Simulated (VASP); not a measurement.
**GW on RbH: a test of the settings**

How far does the GW correction to the gap of RbH depend on the settings? The starting structure is a measured crystal structure from the Crystallography Open Database. Cell and atoms stay as given.

Method: GW on LDA orbitals, with plane waves and PAW data sets made for GW, in VASP 6.6.1.

**1. Set-up**

Symmetry: Fm-3m, No. 225, cubic system. The conventional cell has a = 6.026 Å, b = 6.026 Å, c = 6.026 Å, α = 90.00°, β = 90.00°, γ = 90.00°. Rb has 6 H at 3.01 Å nearest. H has 6 Rb at 3.01 Å nearest. Farther neighbours are not listed.

As a file:

```
Rb H
1.0
     0.00000    3.01276    3.01276
     3.01276    0.00000    3.01276
     3.01276    3.01276    0.00000
Rb H
1 1
Cartesian
  0.0000 0.0000 0.0000
  3.0128 3.0128 3.0128
```

**2. G0W0 (response cutoff 100 eV, 3×3×3 mesh)**

It reads the orbitals and their derivatives (WAVECAR and WAVEDER) of a run with the empty bands, which follows a ground-state run; neither is shown.

Input file INCAR:

```
SYSTEM = RbH
PREC = Accurate
ENCUT = 320
ISMEAR = 0
SIGMA = 0.01
LREAL = .FALSE.
GGA = CA
NBANDS = 128
ALGO = EVGW0
NELMGW = 1
ENCUTGW = 100
NOMEGA = 40
PRECFOCK = Fast
NBANDSGW = 16
LWAVE = .FALSE.
LCHARG = .FALSE.
```

Input file POSCAR:

```
RbH
1.0
    0.0000000000      3.0127650000      3.0127650000
    3.0127650000      0.0000000000      3.0127650000
    3.0127650000      3.0127650000      0.0000000000
Rb H
1 1
Direct
    0.0000000000      0.0000000000      0.0000000000
    0.5000000000      0.5000000000      0.5000000000
```

Input file KPOINTS:

```
Automatic mesh
0
Gamma
3 3 3
0 0 0
```

PAW data sets: Rb_sv_GW and H_GW (LDA family, release 64).

The run is started by

```bash
> mpirun -np 4 vasp_std
```

Output:

```text
[banner, memory and clock lines left out]
running    4 mpi-ranks, on    1 nodes
 distrk:  each k-point on    4 cores,    1 groups
 distr:  one band on    1 cores,    4 groups

 POSCAR found type information on POSCAR RbH
 POSCAR found :  2 types and       2 ions
|                                                                             |
|           W    W    AA    RRRRR   N    N  II  N    N   GGGG   !!!           |
|           W    W   A  A   R    R  NN   N  II  NN   N  G    G  !!!           |
|           W    W  A    A  R    R  N N  N  II  N N  N  G       !!!           |
|           W WW W  AAAAAA  RRRRR   N  N N  II  N  N N  G  GGG   !            |
|           WW  WW  A    A  R   R   N   NN  II  N   NN  G    G                |
|           W    W  A    A  R    R  N    N  II  N    N   GGGG   !!!           |
|                                                                             |
|     The default for ENCUTGWSOFT is different in this version of VASP.       |
|     please manually set ENCUTGWSOFT =100 in the INCAR file.                 |
|                                                                             |

 LDA part: xc-table for (Slater(with rela. corr.)+CA(PZ))
 , standard interpolation
 found WAVECAR, reading the header
 POSCAR, INCAR and KPOINTS ok, starting setup
 FFT: planning ... GRIDC
 FFT: planning ... GRID_SOFT
 FFT: planning ... GRID
 reading WAVECAR
 the WAVECAR file was read successfully
 initial charge from wavefunction
 available memory per node:    162.80 GB, setting MAXMEM to    166708

 The Fermi energy was updated, please check that it is located mid-gap
 values below the HOMO (VB) or above the LUMO (CB) will cause erroneous energies
 E-fermi :   1.1992

 calculate exact exchange contribution
 the WAVEDER file was read successfully
energies w=
    0.000    0.000    1.084    0.000    2.161    0.000    3.226    0.000
    4.274    0.000    5.302    0.000    6.308    0.000    7.291    0.000
    8.254    0.000    9.196    0.000   10.122    0.000   11.035    0.000
   11.938    0.000   12.837    0.000   13.737    0.000   14.643    0.000
   15.562    0.000   16.499    0.000   17.463    0.000   18.461    0.000
   19.505    0.000   20.605    0.000   21.774    0.000   23.030    0.000
   24.394    0.000   25.889    0.000   27.550    0.000   29.418    0.000
   31.549    0.000   34.018    0.000   36.929    0.000   40.431    0.000
   44.744    0.000   50.203    0.000   57.352    0.000   67.128    0.000
   81.300    0.000  103.637    0.000  143.887    0.000  237.358    0.000
 responsefunction array rank=     140
 LDA part: xc-table for (Slater(with rela. corr.)+CA(PZ))
 , standard interpolation

 min. memory requirement per mpi rank     76.0 MB, per node    304.1 MB

 allocating  10 responsefunctions rank=   140
 shmem allocating  40 responsefunctions rank=   140
 response function shared by NCSHMEM nodes    1
 Doing           10  frequencies on each core in blocks of           40
NQ=   1    0.0000    0.0000    0.0000,
|.........|.........|.........|.........|.........|.........|.........|.........
 performed         49000 updates of chi_q(r,r)
[... 10 lines left out ...]
|.........|.........|.........|.........|.........|.........|.........|.........
 performed        422000 updates of chi_q(r,r)
 total number of BLAS operations         54.56 Gflops
 resolving degeneracies of screened two electron integrals

 calculate QP shifts <psi_nk| G(iteration)W_0 |psi_nk>: iteration 1
 entering main loop
```

The job ended after 15 s (4 MPI ranks of AMD EPYC 7R43, shared host; peak memory 0.45 GiB).

The logs omit lines about the potential files and the build; timing stands in the text.

Parts of OUTCAR (step 2):

```text
ion  position               nearest neighbor table
   1  0.000  0.000  0.000-
   2  0.500  0.500  0.500-

  LATTYP: Found a face centered cubic cell.
 ALAT       =     6.0255300000

 Subroutine GETGRP returns: Found 48 space group operations
 (whereof 48 operations were pure point group operations)

The static configuration has the point symmetry O_h .

 Found      4 irreducible k-points:

   k-points           NKPTS =      4   k-points in BZ     NKDIM =     27   number of bands    NBANDS=    128

   dimension x,y,z NGX =    28 NGY =   28 NGZ =   28
   dimension x,y,z NGXF=    56 NGYF=   56 NGZF=   56

   ENCUT  =  320.0 eV  23.52 Ry    4.85 a.u.   6.21  6.21  6.21*2*pi/ulx,y,z

   NELECT =      10.0000    total number of electrons

  energy-cutoff  :      320.00
  volume of cell :       54.69
      direct lattice vectors                 reciprocal lattice vectors
     0.000000000  3.012765000  3.012765000    -0.165960505  0.165960505  0.165960505
     3.012765000  0.000000000  3.012765000     0.165960505 -0.165960505  0.165960505
     3.012765000  3.012765000  0.000000000     0.165960505  0.165960505 -0.165960505

 k-points in reciprocal lattice and weights: Automatic mesh
   0.00000000  0.00000000  0.00000000       0.037
   0.33333333  0.00000000  0.00000000       0.296
   0.33333333  0.33333333  0.00000000       0.222
  -0.33333333  0.33333333  0.00000000       0.444

 E-fermi :   1.1992

 QP shifts <psi_nk| G(iteration)W_0 |psi_nk>: iteration 1
 for sc-GW calculations column KS-energies equals QP-energies in previous step
 and V_xc(KS)=  KS-energies - (<T + V_ion + V_H > + <T+V_H+V_ion>^1  + <V_x>^1)
 k-point   1 :       0.0000    0.0000    0.0000
  band No.  KS-energies  QP-energies   sigma(KS)   V_xc(KS)     V^pw_x(r,r')   Z            occupation Imag(sigma)
    ...
      2     -10.3653     -12.5913     -18.2707     -15.4069     -20.9560       0.7773       2.0000       0.2137
      3     -10.3653     -12.5913     -18.2707     -15.4069     -20.9560       0.7773       2.0000       0.2137
      4     -10.3653     -12.5913     -18.2707     -15.4069     -20.9560       0.7773       2.0000       0.2137
      5      -2.3860      -3.7542     -10.2450      -8.3626     -12.1150       0.7268       2.0000       0.3347
      6       6.2180       7.4703      -7.0245      -8.6306      -3.5265       0.7797       0.0000      -0.2539
      7       6.2180       7.4703      -7.0245      -8.6306      -3.5265       0.7797       0.0000      -0.2539
      8       6.2180       7.4703      -7.0245      -8.6306      -3.5265       0.7797       0.0000      -0.2539
      9       6.2180       7.4703      -7.0245      -8.6306      -3.5265       0.7797       0.0000      -0.2539
    ...

 k-point   2 :       0.3333    0.0000    0.0000
  band No.  KS-energies  QP-energies   sigma(KS)   V_xc(KS)     V^pw_x(r,r')   Z            occupation Imag(sigma)
    ...
      2     -10.7742     -12.9639     -17.6765     -14.7752     -20.4569       0.7547       2.0000       0.2755
      3     -10.4099     -12.6320     -18.2147     -15.3492     -20.9048       0.7755       2.0000       0.2120
      4     -10.4099     -12.6320     -18.2147     -15.3492     -20.9048       0.7755       2.0000       0.2120
      5      -1.0300      -2.4006     -11.2246      -9.3687     -12.7244       0.7385       2.0000       0.1911
      6       3.0877       4.0339      -6.3170      -7.5025      -3.3958       0.7981       0.0000      -0.1361
      7       5.9138       7.2784      -6.7633      -8.4837      -3.4104       0.7932       0.0000      -0.1956
      8       5.9138       7.2784      -6.7633      -8.4837      -3.4104       0.7932       0.0000      -0.1956
      9       6.6486       7.6243      -6.4919      -7.7484      -2.9285       0.7764       0.0000      -0.3279
    ...

 k-point   3 :       0.3333    0.3333    0.0000
  band No.  KS-energies  QP-energies   sigma(KS)   V_xc(KS)     V^pw_x(r,r')   Z            occupation Imag(sigma)
    ...
      2     -10.7317     -12.9184     -17.7354     -14.8485     -20.4709       0.7575       2.0000       0.2432
      3     -10.4951     -12.7015     -18.1009     -15.2291     -20.7984       0.7683       2.0000       0.2150
      4     -10.4951     -12.7015     -18.1009     -15.2291     -20.7984       0.7683       2.0000       0.2150
      5      -1.2130      -2.6099     -11.1946      -9.2719     -12.8331       0.7265       2.0000       0.2195
      6       4.1873       5.1844      -6.3329      -7.5902      -3.2655       0.7931       0.0000      -0.1626
      7       4.2378       5.3821      -5.8606      -7.3049      -2.5383       0.7923       0.0000      -0.1862
      8       7.3106       8.6342      -6.6835      -8.3506      -3.1722       0.7940       0.0000      -0.2930
      9       7.3106       8.6342      -6.6835      -8.3506      -3.1722       0.7940       0.0000      -0.2930
    ...

 k-point   4 :      -0.3333    0.3333    0.0000
  band No.  KS-energies  QP-energies   sigma(KS)   V_xc(KS)     V^pw_x(r,r')   Z            occupation Imag(sigma)
    ...
      2     -10.7172     -12.9128     -17.7706     -14.8791     -20.5246       0.7593       2.0000       0.2531
      3     -10.6916     -12.8912     -17.8096     -14.9315     -20.5214       0.7643       2.0000       0.2217
      4     -10.4752     -12.6916     -18.1289     -15.2596     -20.8246       0.7724       2.0000       0.2128
      5      -0.6892      -2.1368     -11.6829      -9.7322     -13.2481       0.7421       2.0000       0.1851
      6       3.4375       4.4915      -5.9025      -7.2256      -2.8127       0.7966       0.0000      -0.1532
      7       4.3770       5.4185      -6.1683      -7.4879      -2.9945       0.7893       0.0000      -0.1836
      8       6.5514       7.9063      -6.8843      -8.5902      -3.5321       0.7942       0.0000      -0.2039
      9       7.6448       8.9338      -6.4622      -8.0708      -2.8411       0.8013       0.0000      -0.3245
    ...
```

G0W0 (response cutoff 100 eV, 3×3×3 mesh): the quasiparticle gap on this mesh is 6.171 eV, +2.394 eV from the LDA gap on the same points, with 128 bands.

**3. G0W0 (response cutoff 160 eV, 3×3×3 mesh)**

It reads the orbitals and their derivatives (WAVECAR and WAVEDER) of a run with the empty bands, which follows a ground-state run; neither is shown.

Changes to INCAR since step 2:

```diff
@@ -7,6 +7,6 @@
 GGA = CA
-NBANDS = 128
+NBANDS = 252
 ALGO = EVGW0
 NELMGW = 1
-ENCUTGW = 100
+ENCUTGW = 160
 NOMEGA = 40
```

POSCAR is that of step 2.

KPOINTS is that of step 2.

The run is started by

```bash
> mpirun -np 4 vasp_std
```

Output:

```text
[banner, memory and clock lines left out]
running    4 mpi-ranks, on    1 nodes
[...]
|                                                                             |
|           W    W    AA    RRRRR   N    N  II  N    N   GGGG   !!!           |
|           W    W   A  A   R    R  NN   N  II  NN   N  G    G  !!!           |
|           W    W  A    A  R    R  N N  N  II  N N  N  G       !!!           |
|           W WW W  AAAAAA  RRRRR   N  N N  II  N  N N  G  GGG   !            |
|           WW  WW  A    A  R   R   N   NN  II  N   NN  G    G                |
|           W    W  A    A  R    R  N    N  II  N    N   GGGG   !!!           |
|                                                                             |
|     The default for ENCUTGWSOFT is different in this version of VASP.       |
|     please manually set ENCUTGWSOFT =160 in the INCAR file.                 |
|                                                                             |

 LDA part: xc-table for (Slater(with rela. corr.)+CA(PZ))
[...]
min. memory requirement per mpi rank    128.0 MB, per node    512.0 MB

 allocating  10 responsefunctions rank=   260
 shmem allocating  40 responsefunctions rank=   260
 response function shared by NCSHMEM nodes    1
 Doing           10  frequencies on each core in blocks of           40
NQ=   1    0.0000    0.0000    0.0000,
|.........|.........|.........|.........|.........|.........|.........|.........
 performed         98000 updates of chi_q(r,r)
[... 10 lines left out ...]
|.........|.........|.........|.........|.........|.........|.........|.........
 performed        837000 updates of chi_q(r,r)
 total number of BLAS operations        432.43 Gflops
 resolving degeneracies of screened two electron integrals

 calculate QP shifts <psi_nk| G(iteration)W_0 |psi_nk>: iteration 1
 entering main loop
[key lines of the parts left out:]
E-fermi :   1.1992
```

Run time: 36 s. Hardware: 4 MPI ranks; peak memory 0.66 GiB.

From OUTCAR (step 3):

```text
 QP shifts <psi_nk| G(iteration)W_0 |psi_nk>: iteration 1
 for sc-GW calculations column KS-energies equals QP-energies in previous step
 and V_xc(KS)=  KS-energies - (<T + V_ion + V_H > + <T+V_H+V_ion>^1  + <V_x>^1)
 k-point   1 :       0.0000    0.0000    0.0000
  band No.  KS-energies  QP-energies   sigma(KS)   V_xc(KS)     V^pw_x(r,r')   Z            occupation Imag(sigma)
    ...
      2     -10.3653     -12.8326     -18.5903     -15.4069     -20.9560       0.7751       2.0000       0.2170
      3     -10.3653     -12.8326     -18.5903     -15.4069     -20.9560       0.7751       2.0000       0.2170
      4     -10.3653     -12.8326     -18.5903     -15.4069     -20.9560       0.7751       2.0000       0.2170
      5      -2.3860      -3.8184     -10.3349      -8.3626     -12.1150       0.7263       2.0000       0.3324
      6       6.2180       7.3847      -7.1324      -8.6306      -3.5265       0.7788       0.0000      -0.2485
      7       6.2180       7.3847      -7.1324      -8.6306      -3.5265       0.7788       0.0000      -0.2485
      8       6.2180       7.3847      -7.1324      -8.6306      -3.5265       0.7788       0.0000      -0.2485
      9       6.2180       7.3847      -7.1324      -8.6306      -3.5265       0.7788       0.0000      -0.2485
    ...

[... 1 part as in an earlier step ...]

[... 2 further parts left out ...]
[key lines of the parts left out:]
E-fermi :   1.1992
```

G0W0 (response cutoff 160 eV, 3×3×3 mesh): the quasiparticle gap on this mesh is 6.224 eV, +2.447 eV from the LDA gap on the same points, with 252 bands.

**4. G0W0 (response cutoff 240 eV, 3×3×3 mesh)**

It reads the orbitals and their derivatives (WAVECAR and WAVEDER) of a run with the empty bands, which follows a ground-state run; neither is shown.

Changes to INCAR since step 3:

```diff
@@ -7,6 +7,6 @@
 GGA = CA
-NBANDS = 252
+NBANDS = 464
 ALGO = EVGW0
 NELMGW = 1
-ENCUTGW = 160
+ENCUTGW = 240
 NOMEGA = 40
```

POSCAR is that of step 3.

KPOINTS is that of step 3.

The run is started by

```bash
> mpirun -np 4 vasp_std
```

Output:

```text
[banner, memory and clock lines left out]
running    4 mpi-ranks, on    1 nodes
[...]
|                                                                             |
|           W    W    AA    RRRRR   N    N  II  N    N   GGGG   !!!           |
|           W    W   A  A   R    R  NN   N  II  NN   N  G    G  !!!           |
|           W    W  A    A  R    R  N N  N  II  N N  N  G       !!!           |
|           W WW W  AAAAAA  RRRRR   N  N N  II  N  N N  G  GGG   !            |
|           WW  WW  A    A  R   R   N   NN  II  N   NN  G    G                |
|           W    W  A    A  R    R  N    N  II  N    N   GGGG   !!!           |
|                                                                             |
|     The default for ENCUTGWSOFT is different in this version of VASP.       |
|     please manually set ENCUTGWSOFT =240 in the INCAR file.                 |
|                                                                             |

 LDA part: xc-table for (Slater(with rela. corr.)+CA(PZ))
[...]
min. memory requirement per mpi rank    269.8 MB, per node   1079.4 MB

 allocating  10 responsefunctions rank=   468
 shmem allocating  40 responsefunctions rank=   468
 response function shared by NCSHMEM nodes    1
 Doing           10  frequencies on each core in blocks of           40
NQ=   1    0.0000    0.0000    0.0000,
|.........|.........|.........|.........|.........|.........|.........|.........
 performed        183000 updates of chi_q(r,r)
[... 3 lines left out ...]
 performed        648000 updates of chi_q(r,r)
 total number of BLAS operations       1124.51 Gflops
NQ=   3    0.3333    0.3333    0.0000,
|.........|.........|.........|.........|.........|.........|.........|.........
 performed       1054000 updates of chi_q(r,r)
 total number of BLAS operations       1788.16 Gflops
NQ=   4   -0.3333    0.3333    0.0000,
|.........|.........|.........|.........|.........|.........|.........|.........
 performed       1549000 updates of chi_q(r,r)
 total number of BLAS operations       2611.80 Gflops
 resolving degeneracies of screened two electron integrals

 calculate QP shifts <psi_nk| G(iteration)W_0 |psi_nk>: iteration 1
 entering main loop
[key lines of the parts left out:]
E-fermi :   1.1992
```

The job ended after 88 s (4 MPI ranks; peak memory 1.3 GiB).

OUTCAR, selected parts (step 4):

```text
 QP shifts <psi_nk| G(iteration)W_0 |psi_nk>: iteration 1
 for sc-GW calculations column KS-energies equals QP-energies in previous step
 and V_xc(KS)=  KS-energies - (<T + V_ion + V_H > + <T+V_H+V_ion>^1  + <V_x>^1)
 k-point   1 :       0.0000    0.0000    0.0000
  band No.  KS-energies  QP-energies   sigma(KS)   V_xc(KS)     V^pw_x(r,r')   Z            occupation Imag(sigma)
    ...
      2     -10.3653     -13.0427     -18.8735     -15.4069     -20.9560       0.7723       2.0000       0.1175
      3     -10.3653     -13.0427     -18.8735     -15.4069     -20.9560       0.7723       2.0000       0.1175
      4     -10.3653     -13.0427     -18.8735     -15.4069     -20.9560       0.7723       2.0000       0.1175
      5      -2.3860      -3.8596     -10.3928      -8.3626     -12.1150       0.7259       2.0000       0.3072
      6       6.2180       7.3350      -7.1943      -8.6306      -3.5265       0.7777       0.0000      -0.2650
      7       6.2180       7.3350      -7.1943      -8.6306      -3.5265       0.7777       0.0000      -0.2650
      8       6.2180       7.3350      -7.1943      -8.6306      -3.5265       0.7777       0.0000      -0.2650
      9       6.2180       7.3350      -7.1943      -8.6306      -3.5265       0.7777       0.0000      -0.2650
    ...

[... 1 part as in an earlier step ...]

[... 2 further parts left out ...]
[key lines of the parts left out:]
E-fermi :   1.1992
```

G0W0 (response cutoff 240 eV, 3×3×3 mesh): the quasiparticle gap on this mesh is 6.243 eV, +2.466 eV from the LDA gap on the same points, with 464 bands.

**Going back to the frequency grid**

One setting of the run of step 4 needs a second look, although the log doesn't warn of it: the frequency grid. NOMEGA = 40 has to cover frequencies up to 287 eV, and near 10 eV its points are 0.93 eV apart. Unless CSHIFT is set, fewer frequencies also mean a wider broadening of the response, and a wide broadening shifts the quasiparticle levels.

The cure is more frequencies, with the end of the grid's dense part (OMEGAMAX) set by hand. CSHIFT is fixed as well, or the broadening would change with every grid. After a fresh ground state and empty bands, the GW step runs with these changes:

```diff
-NOMEGA = 40
+NOMEGA = 768
+MAXMEM = 1400
+OMEGAMAX = 30
+CSHIFT = 0.2
```

MAXMEM only caps each rank's memory. Started by `mpirun -np 16 vasp_std`, it gives these band edges in OUTCAR:

```text
 k-point   4 :      -0.3333    0.3333    0.0000
  band No.  KS-energies  QP-energies   sigma(KS)   V_xc(KS)     V^pw_x(r,r')   Z            occupation Imag(sigma)
    ...
      5      -0.6892      -2.2585     -11.8869      -9.7322     -13.2481       0.7283       2.0000       0.0243
    ...
 k-point   2 :       0.3333    0.0000    0.0000
  band No.  KS-energies  QP-energies   sigma(KS)   V_xc(KS)     V^pw_x(r,r')   Z            occupation Imag(sigma)
    ...
      6       3.0877       3.9233      -6.4609      -7.5025      -3.3958       0.8022       0.0000      -0.0457
```

All runs of the test:

| run | NOMEGA | OMEGAMAX (eV) | CSHIFT (eV) | spacing near 10 eV (eV) | gap (eV) | wall time |
| --- | --- | --- | --- | --- | --- | --- |
| first run | 40 | default | default | 0.93 | 6.243 | 88 s |
| the same again | 40 | default | default | 0.93 | 6.243 | 24 s |
| test | 192 | 30 | 0.4 | 0.30 | 6.199 | 58 s |
| test | 192 | 30 | 0.2 | 0.30 | 6.211 | 64 s |
| test | 384 | 30 | 0.2 | 0.15 | 6.189 | 1.7 min |
| rerun | 768 | 30 | 0.2 | 0.08 | 6.182 | 3.1 min |

Doubling the grid from 384 to 768 points moves the gap by 7 meV. Halving the broadening from 0.4 to 0.2 eV moves it by 11 meV. That leaves about 0.02 eV of doubt from the frequency integration. Differences are taken before rounding. The first run was on 4 MPI ranks of AMD EPYC 7R43 (Zen 3), shared host. The new runs used another build of VASP 6.6.1, on 16 MPI ranks of AMD EPYC (Zen 3) in a virtual machine, shared host.

Each of these GW runs was repeated in this way:

| run | first gap (eV) | rerun (eV) | change (eV) | direct gap (eV) | NOMEGA | last doubling (eV) | wall time, on various hosts |
| --- | --- | --- | --- | --- | --- | --- | --- |
| G0W0 on LDA, 128 bands, ENCUTGW 100 eV (step 2) | 6.171 | 6.112 | -0.059 | 6.434 → 6.387 | 40 → 384 | -0.002 | 15 s (4 ranks) → 16 s (4 ranks) |
| G0W0 on LDA, 252 bands, ENCUTGW 160 eV (step 3) | 6.224 | 6.167 | -0.057 | 6.478 → 6.428 | 40 → 384 | -0.001 | 36 s (4 ranks) → 50 s (7 ranks) |
| G0W0 on LDA, 464 bands, ENCUTGW 240 eV (step 4) | 6.243 | 6.182 | -0.061 | 6.505 → 6.452 | 40 → 768 | -0.007 | 88 s (4 ranks) → 3.1 min (16 ranks) |

The coarse grids put every gap about 0.06 eV too high. The reruns' values replace them. Differences between these gaps change by up to 0.004 eV. Anything else that rests on VASP's first quasiparticle levels still carries the first grid's error. The reruns keep the bands, response cutoff and k mesh of the first, so they say nothing about convergence in those.

[end of part 1 of 2]

[Lines on the potential files, build, host, timing and source positions are cut from VASP's logs without a mark.]

[Logs are printed without paths, hosts, clocks, repeated set-up lines and the standing remarks that a program may print on its own settings, such as how far it seeks lower states.]

[Hosts, paths, dates, database ids (printed as entryN), source tags and the programs' standing remarks are cut or masked in the printed files.]
